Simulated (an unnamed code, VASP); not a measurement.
# Cross-check of PtSe2 (1T-PtSe2 bilayer, AA) between VASP and the unnamed code, part 2 of 2

One calculation is typed for both programs; each brings its own data sets. How far apart do they land? The cell is taken from a series of runs on this material, whose earlier steps may have relaxed, scaled, displaced or heated it; both programs get it as it stands.

VASP 6.6.1 and the unnamed code.

So far: Set-up; VASP: single point, r2SCAN with D4.

## Step 3: unnamed code: single point, r2SCAN with D4

Level of this step: the unnamed code beside VASP: Kohn-Sham DFT, plane waves, r2SCAN with D4 (unnamed code).

The unnamed code runs on its default PAW (the set named soft_2) files.

The same cell, functional, mesh and smearing now go to the unnamed code, which takes its cutoff from its data sets.

input.yaml reads:

```yaml
crystal:
  lattice:
    - [3.7052413406, 0.0, 0.0]
    - [-1.8526206703, 3.2088331282, 0.0]
    - [0.0, 0.0, 26.0980259497]
  atoms:
    - { symbol: Se, position: [0.6666666667, 0.3333333333, 0.3448536689] }
    - { symbol: Pt, position: [0.0, 0.0, 0.3955263429] }
    - { symbol: Se, position: [0.3333333333, 0.6666666667, 0.4455168857] }
    - { symbol: Se, position: [0.6666666667, 0.3333333333, 0.5544831143] }
    - { symbol: Pt, position: [0.0, 0.0, 0.6044736571] }
    - { symbol: Se, position: [0.3333333333, 0.6666666667, 0.6551463311] }
kpoints:
  mp_grid: { grid: [12, 12, 1] }
  band_path:
    path: [[0, 0, 0], [0.5, 0, 0], [0.33333333, 0.33333333, 0], [0, 0, 0]]
    npoints: 16
hamiltonian:
  xc: r2scan
  dispersion: d4
scf:
  occupations: { method: fermi_dirac, width: 0.05 }
  convergence: { dr2_threshold: 1.0e-10 }
efield:
  axis: 3
  dipole_correction: true
  ramp_position: 0.97
  ramp_width: 0.06
  amplitude: 0
output:
  dos: { projected: true, e_range: [-6, 5] }
  bader: true
  write_potential: true
  write_density: true
  volumetric_format: npy
  elf: true
```

Command:

```bash
dft run input.yaml --threads 8 --pin off --max-ram 12288MiB --backend cpu --events-out ev --progress --plain --runs-dir out
```

Numbers of over 12 decimals in the logs are rounded to 6 here.

The program printed:

```text
Engine: dft, aarch64-unknown-linux-gnu
Pseudopotentials: kind: paw
Pseudopotential: Se, paw, valence charge 16, recommended cutoff 500 eV (meta_gga), Se.paw
Pseudopotential: Pt, paw, valence charge 18, recommended cutoff 500 eV (meta_gga), Pt.paw
Functional definition: r2SCAN
  parameter k0 = 0.174
  parameter k1 = 0.065
  parameter a1 = 4.9479
  exchange = r2scan_x(k0 = k0, k1 = k1, a1 = a1)
  correlation = r2scan_c
Crystal: 6 atoms, lattice volume = 310.293 Å³
Basis set: ecut = 500 eV, 7871 PW (Γ), exchange–correlation on 120×120×768 points (64 copies of the dense FFT grid, shifted against one another)
Bands: 60, of which v1, the nominal top of the filled ones, is band 50 counted from 1 (49 counted from 0)
Symmetry: 6 space group operations
k-points: 19 of 144 (time reversal used)
Non-local potential: Se, projectors of the file, l = 0: 2, l = 1: 2, l = 2: 3, l = 3: 1
Non-local potential: Pt, projectors of the file, l = 0: 3, l = 1: 2, l = 2: 2, l = 3: 1
PAW form: soft (Blöchl's): semilocal exchange-correlation on the pseudo side does not see the compensation charge
PAW frozen core: Se, regenerated for the run's functional (the file was generated under x = pbe(κ = 0.804, μ = 0.219515), c = pbe(β = 0.066725))
PAW frozen core: Pt, regenerated for the run's functional (the file was generated under x = pbe(κ = 0.804, μ = 0.219515), c = pbe(β = 0.066725))
PAW one-centre angular grid: Se, 590 points (default); XC on 160 Gauss nodes
PAW one-centre angular grid: Pt, 590 points (default); XC on 160 Gauss nodes
Initial density: superposition of atomic densities (neutral atoms: chi_scale 0, normalization atom), corrected by the library's trained network
Initial wavefunctions: pseudopotential atomic-orbital guess
Functional: x = r2scan, c = r2scan; τ floored in thin density (d = 2e-4 eV/Å³)
SCF iter   1: F=—  HF=-46989.473045 eV  |F-HF|=—  |Δ(HF+E_count)|=         —  Δρ=4.10e-3  dr2=2.57e-2  dr2_τ=1.21e-1  ethr=1.77e-3  p=0.000 e·Å  D=1.76e-13 V/Å  ΔV_dip=-0.00 eV  dr2_dipole=1.42e-8  V_vac-E_F(+/−)=4.99/4.99 eV  ⟨swp⟩=8.3  Hψ=4643  notcnv=0  defer=7
efield: sawtooth ramp at fractional position 0.9700 (set: `efield.ramp_position`, or a place that a band, a saddle search or an elastic batch's reference lends), width 0.0600; the density the first Hamiltonian is built on has a dipole p = 0.000 e·Å; the dipole correction subtracts the counter field D = 1.76e-13 V/Å, which shifts the + side's vacuum level by -0.00 eV against the − side's; the planar-averaged density in the ramp window peaks in size at 7.3e-6 e/Å³
preconditioner: auto → Resta (q_TF=auto, 2.259 Å⁻¹)  ε∞=2.9  [insulator: Δε(μ)=0.704 eV  Ē_g=10.170 eV  σ=0.050 eV  W_gap=1.00  n_scr=72 (ndim 8)  ℏωp=14.0 eV  f_vac=0.578  D(μ)=0.00/eV (n_scr^D=0)  ε∞_Penn≈2.9  vacuum switching on, ρ_ref=7.5e-3 e/Å³]
SCF iter   2: F=—  HF=-46989.538674 eV  |F-HF|=—  |Δ(HF+E_count)|=   6.56e-2  Δρ=2.51e-3  dr2=1.04e-2  dr2_τ=8.05e-4  ethr=2.57e-5  p=-0.000 e·Å  D=-2.10e-5 V/Å  ΔV_dip=0.00 eV  dr2_dipole=1.46e-7  V_vac-E_F(+/−)=4.99/4.99 eV  ⟨swp⟩=3.1  Hψ=2592  notcnv=0  defer=58
SCF iter   3: F=—  HF=-46989.541775 eV  |F-HF|=—  |Δ(HF+E_count)|=   3.10e-3  Δρ=1.09e-3  dr2=1.44e-2  dr2_τ=3.08e-4  ethr=1.04e-5  p=0.000 e·Å  D=8.78e-5 V/Å  ΔV_dip=-0.00 eV  dr2_dipole=1.58e-6  V_vac-E_F(+/−)=4.94/4.94 eV  ⟨swp⟩=2.4  Hψ=1577  notcnv=0  defer=58
SCF iter   4: F=—  HF=-46989.541258 eV  |F-HF|=—  |Δ(HF+E_count)|=   5.16e-4  Δρ=4.57e-4  dr2=2.68e-3  dr2_τ=5.73e-5  ethr=1.04e-5  p=-0.000 e·Å  D=-7.31e-5 V/Å  ΔV_dip=0.00 eV  dr2_dipole=1.21e-6  V_vac-E_F(+/−)=4.98/4.98 eV  ⟨swp⟩=2.0  Hψ=1415  notcnv=0  defer=58
SCF iter   5: F=—  HF=-46989.541182 eV  |F-HF|=—  |Δ(HF+E_count)|=   7.63e-5  Δρ=1.90e-4  dr2=1.60e-4  dr2_τ=2.17e-5  ethr=2.68e-6  p=0.000 e·Å  D=6.49e-5 V/Å  ΔV_dip=-0.00 eV  dr2_dipole=8.90e-7  V_vac-E_F(+/−)=4.96/4.96 eV  ⟨swp⟩=1.7  Hψ=1188  notcnv=0  defer=58
SCF iter   6: F=—  HF=-46989.541177 eV  |F-HF|=—  |Δ(HF+E_count)|=   4.93e-6  Δρ=6.91e-5  dr2=1.12e-5  dr2_τ=7.34e-7  ethr=1.60e-7  p=-0.000 e·Å  D=-8.22e-5 V/Å  ΔV_dip=0.00 eV  dr2_dipole=1.51e-6  V_vac-E_F(+/−)=4.96/4.96 eV  ⟨swp⟩=2.0  Hψ=1546  notcnv=0  defer=58
SCF iter   7: F=—  HF=-46989.541205 eV  |F-HF|=—  |Δ(HF+E_count)|=   2.76e-5  Δρ=4.35e-5  dr2=4.62e-5  dr2_τ=4.83e-7  ethr=1.12e-8  p=0.001 e·Å  D=3.13e-4 V/Å  ΔV_dip=-0.01 eV  dr2_dipole=2.15e-5  V_vac-E_F(+/−)=4.96/4.96 eV  ⟨swp⟩=2.5  Hψ=1567  notcnv=0  defer=58
SCF iter   8: F=—  HF=-46989.541203 eV  |F-HF|=—  |Δ(HF+E_count)|=   2.17e-6  Δρ=7.89e-6  dr2=3.62e-7  dr2_τ=1.80e-8  ethr=1.12e-8  p=0.000 e·Å  D=1.71e-5 V/Å  ΔV_dip=-0.00 eV  dr2_dipole=5.94e-8  V_vac-E_F(+/−)=4.96/4.96 eV  ⟨swp⟩=2.0  Hψ=1347  notcnv=0  defer=58
[...]
SCF iter  11: F=—  HF=-46989.541411 eV  |F-HF|=—  |Δ(HF+E_count)|=   4.73e-9  Δρ=3.24e-7  dr2=6.33e-10  dr2_τ=5.60e-11  ethr=1.40e-12  p=-0.000 e·Å  D=-2.58e-7 V/Å  ΔV_dip=0.00 eV  dr2_dipole=2.87e-12  V_vac-E_F(+/−)=4.96/4.96 eV  ⟨swp⟩=3.0  Hψ=2039  notcnv=0  defer=58
SCF iter  12: F=—  HF=-46989.541411 eV  |F-HF|=—  |Δ(HF+E_count)|=  5.24e-10  Δρ=2.19e-7  dr2=3.06e-10  dr2_τ=3.31e-11  ethr=1.00e-12  p=0.000 e·Å  D=9.09e-8 V/Å  ΔV_dip=-0.00 eV  dr2_dipole=4.46e-13  V_vac-E_F(+/−)=4.96/4.96 eV  ⟨swp⟩=2.9  Hψ=2278  notcnv=0  defer=58
iter 13 met the thresholds in force, and the SCF goes on: an eigenvalue changes by 3.18 meV, over its tolerance of 1.02 meV (output.eigenvalues, Limitations)
SCF iter  13: F=-46989.541411 eV  HF=-46989.541411 eV  |F-HF|=1.24e-10  |Δ(HF+E_count)|=  9.46e-11  Δρ=6.47e-8  dr2=2.15e-11  dr2_τ=1.83e-12  ethr=1.00e-12  p=0.000 e·Å  D=6.14e-9 V/Å  ΔV_dip=-0.00 eV  dr2_dipole=4.99e-14  V_vac-E_F(+/−)=4.96/4.96 eV  ⟨swp⟩=11.7  Hψ=3534  notcnv=0
iter 14 met the thresholds in force, and the SCF goes on: an eigenvalue changes by 1.78 meV, over its tolerance of 1.02 meV (output.eigenvalues, Limitations)
SCF iter  14: F=-46989.541411 eV  HF=-46989.541411 eV  |F-HF|=7.28e-11  |Δ(HF+E_count)|=  5.82e-11  Δρ=2.77e-8  dr2=1.28e-11  dr2_τ=3.38e-13  ethr=1.00e-12  p=-0.000 e·Å  D=-1.73e-8 V/Å  ΔV_dip=0.00 eV  dr2_dipole=1.09e-14  V_vac-E_F(+/−)=4.96/4.96 eV  ⟨swp⟩=2.7  Hψ=2558  notcnv=0
Mixer restart at iter 14: flushing history
SCF iter  15: F=-46989.541411 eV  HF=-46989.541411 eV  |F-HF|=9.46e-10  |Δ(HF+E_count)|=  1.82e-10  Δρ=1.71e-7  dr2=9.76e-10  dr2_τ=5.74e-12  ethr=1.00e-12  p=0.000 e·Å  D=9.56e-8 V/Å  ΔV_dip=-0.00 eV  dr2_dipole=1.08e-12  V_vac-E_F(+/−)=4.96/4.96 eV  ⟨swp⟩=1.8  Hψ=1156  notcnv=0  κ⁻¹=1.0e0(r=1)
SCF iter  16: F=-46989.541411 eV  HF=-46989.541411 eV  |F-HF|=3.64e-11  |Δ(HF+E_count)|=  1.31e-10  Δρ=2.99e-8  dr2=7.91e-12  dr2_τ=3.60e-13  ethr=1.00e-12  p=-0.000 e·Å  D=-1.21e-8 V/Å  ΔV_dip=0.00 eV  dr2_dipole=1.01e-13  V_vac-E_F(+/−)=4.96/4.96 eV  ⟨swp⟩=3.9  Hψ=2729  notcnv=0
SCF 1 converged in 16 iterations: F = -46989.541411 eV  dr2 = 7.91e-12
  greatest PAW one-centre occupation: 1.000 electrons in one spin orbital (limit 2), on the Pt atom at site 4 (counted from 0), in its partial waves of l = 0
NSCF: frozen V_eff on 49 k-points
efield: sawtooth ramp at fractional position 0.9700 (kept from the solve that this one continues, or follows in the run), width 0.0600; the density the first Hamiltonian is built on has a dipole p = -0.000 e·Å; the dipole correction subtracts the counter field D = -1.21e-8 V/Å, which shifts the + side's vacuum level by +0.00 eV against the − side's; the planar-averaged density in the ramp window peaks in size at 2.7e-6 e/Å³
WARN: The output density's exchange-correlation potential varies sharply where the density is thin. Do not read a vacuum level from v_tot or v_xc, or from such a field of the output density. On a cell that repeats whose density bears no net charge and no dipole along the vacuum's axis use v_es (v_loc + v_h of the components); under efield.dipole_correction with no amplitude use v_es + v_field, which holds any externa [...]
SCF converged after 16 iterations
an eigenvalue changed by more than its tolerance at an iteration that met the thresholds in force, so the SCF went on 2 times, its first undamped step at iteration 14: the last check found none over its tolerance
Free energy (F): -46989.541411 eV
Harris-Foulkes:  -46989.541411 eV  (|F-HF|=3.64e-11)
Internal energy: -46989.541345 eV  (E = F + TS)
E sigma→0 (E₀):  -46989.541378 eV
Entropy (-TS):   -0.000066 eV (-0.011 meV/atom)
Fermi energy:    2.056166 eV
Dipole field:    D = 0.000000 V/Å  (p = 0.000001 e·Å, saw-weighted, corrected)
Work function:   Φ+ = 4.9589 eV   Φ− = 4.9589 eV
Levels:          The Fermi level and band energies are counted from a zero that moves with the ramp; work functions are not
--- Per-component energies (eV) ---
  E_band       = -3093.690291
  E_kinetic    = 1747.923689
  E_local      = -136634.807593  (includes V_loc(G=0)·N_el)
  E_nonlocal   = -1976.204533
  E_hartree    = 67287.917875
  E_xc         = -893.025948
  E_vxc        = -1098.423637  (∫ρ·V_xc dr)
  E_paw        = -26661.911693  (= ΣΔE_a)
  E_vpaw       = 227.505577  (= ΣTr[D̂ρ^β])
  E_aug_tail   = -0.000543  (compensation charges beyond the density's cutoff)
  E_vtau       = 64.480980  (kinetic-family band-sum trace: ∫τ·v_τ [+ j·A + Jᵃ·Aᵃ] dr)
  E_efield     = 0.000000  (sawtooth field / dipole correction)
  E_vefield    = 0.000000  (∫n·V_field dr)
  E_ewald      = 50148.874044
  E_disp       = -0.784573  (pairwise vdW)
  E_core_change = -7.522070  (= ΣΔE_core)
  E_smearing   = -0.000066  (= −TS)
  E_closure    = -0.000000  (closes the sum)
  Σ components = -46989.541411   (vs F -46989.541411, Δ=0.00e0)
--- Band table (eV; the first three rows and the last of 19) ---
  k-point 0: bands = [... 46 lower, 0.9198, 1.0463, 1.0463, 1.3629, 4.0647, 4.0647, 4.3127, 4.3127, ... 6 higher]
  k-point 1: bands = [... 46 lower, 0.9172, 0.9337, 1.0528, 1.6275, 3.6012, 3.8243, 3.9363, 4.2106, ... 6 higher]
  k-point 2: bands = [... 46 lower, 0.8266, 0.8274, 0.9855, 1.5539, 2.9220, 3.0974, 3.7079, 4.0219, ... 6 higher]
  k-point 18: bands = [... 46 lower, -0.2137, -0.2137, 0.0875, 0.0875, 2.6917, 2.6917, 3.4416, 3.4416, ... 6 higher]
--- Bader charges: 6 sites ---
  site symbol  charge [e]  shift [e]
     0     Se     -0.1019     0.0035
     1     Pt      0.1841     0.0071
     2     Se     -0.0822     0.0036
     3     Se     -0.0822     0.0036
     4     Pt      0.1841     0.0071
     5     Se     -0.1019     0.0035
  estimated error of the sums over rays = 4.1e-4 e
```

The job ended after 34 s (8 threads of Arm Neoverse V1, shared host).

In the SCF lines HF is the Harris–Foulkes energy and dr2 the Hartree energy of the density residual, in eV; the loop may stop once dr2 is under the threshold and the program's other checks hold. Hψ counts applications of the Hamiltonian.

## Step 4: Differences

Known differences besides the potentials themselves: VASP keeps PBE cores, the unnamed code makes them for the functional; the data sets hold 100 valence electrons in the unnamed code (on its default PAW (the set named soft_2) files) and 44 in VASP; the cutoff is 500 eV in the unnamed code and 440 eV in VASP. Total energies have different zeros and are not compared.

Both answers:

| quantity | unnamed code | VASP | difference |
| --- | --- | --- | --- |
| gap on the k mesh (eV) | 0.729 | 0.716 | +0.013 |

A gap on the mesh is an upper bound, since the band edges may lie between its points; neither run holds spin-orbit coupling, which can move the band edges of a compound of Pt. VASP's last cycles still show a density residual of 2e-03, so its state may not be settled. Where the cell holds vacuum, a pressure given here is an average over it and none of the material.

## Step 5: What came out

| Quantity | Value |
| --- | --- |
| difference in gap on the k mesh (single point, r2SCAN with D4) | 0.013 eV |

In words: The difference in gap on the k mesh is 0.013 eV (single point, r2SCAN with D4), within the 0.08 eV picked in this series as the mark of a large difference. The data sets hold unlike numbers of valence electrons (100 in the unnamed code and 44 in VASP), so part of the differences may come from the potentials. VASP runs on this material, other cells and data sets included, that failed, at least at their first try: single point, r2SCAN (not converged). How closely two codes agree says nothing of how well the functional describes the real material.

[Lines on the potential files, build, host, timing and source positions are cut from VASP's logs without a mark.]

[Logs are printed without paths, hosts, clocks, repeated set-up lines and the standing remarks that a program may print on its own settings, such as how far it seeks lower states.]

[Hosts, paths, dates, database ids (printed as entryN), source tags and the programs' standing remarks are cut or masked in the printed files.]

[VASP runs that did not converge can be left out without a line of their own.]
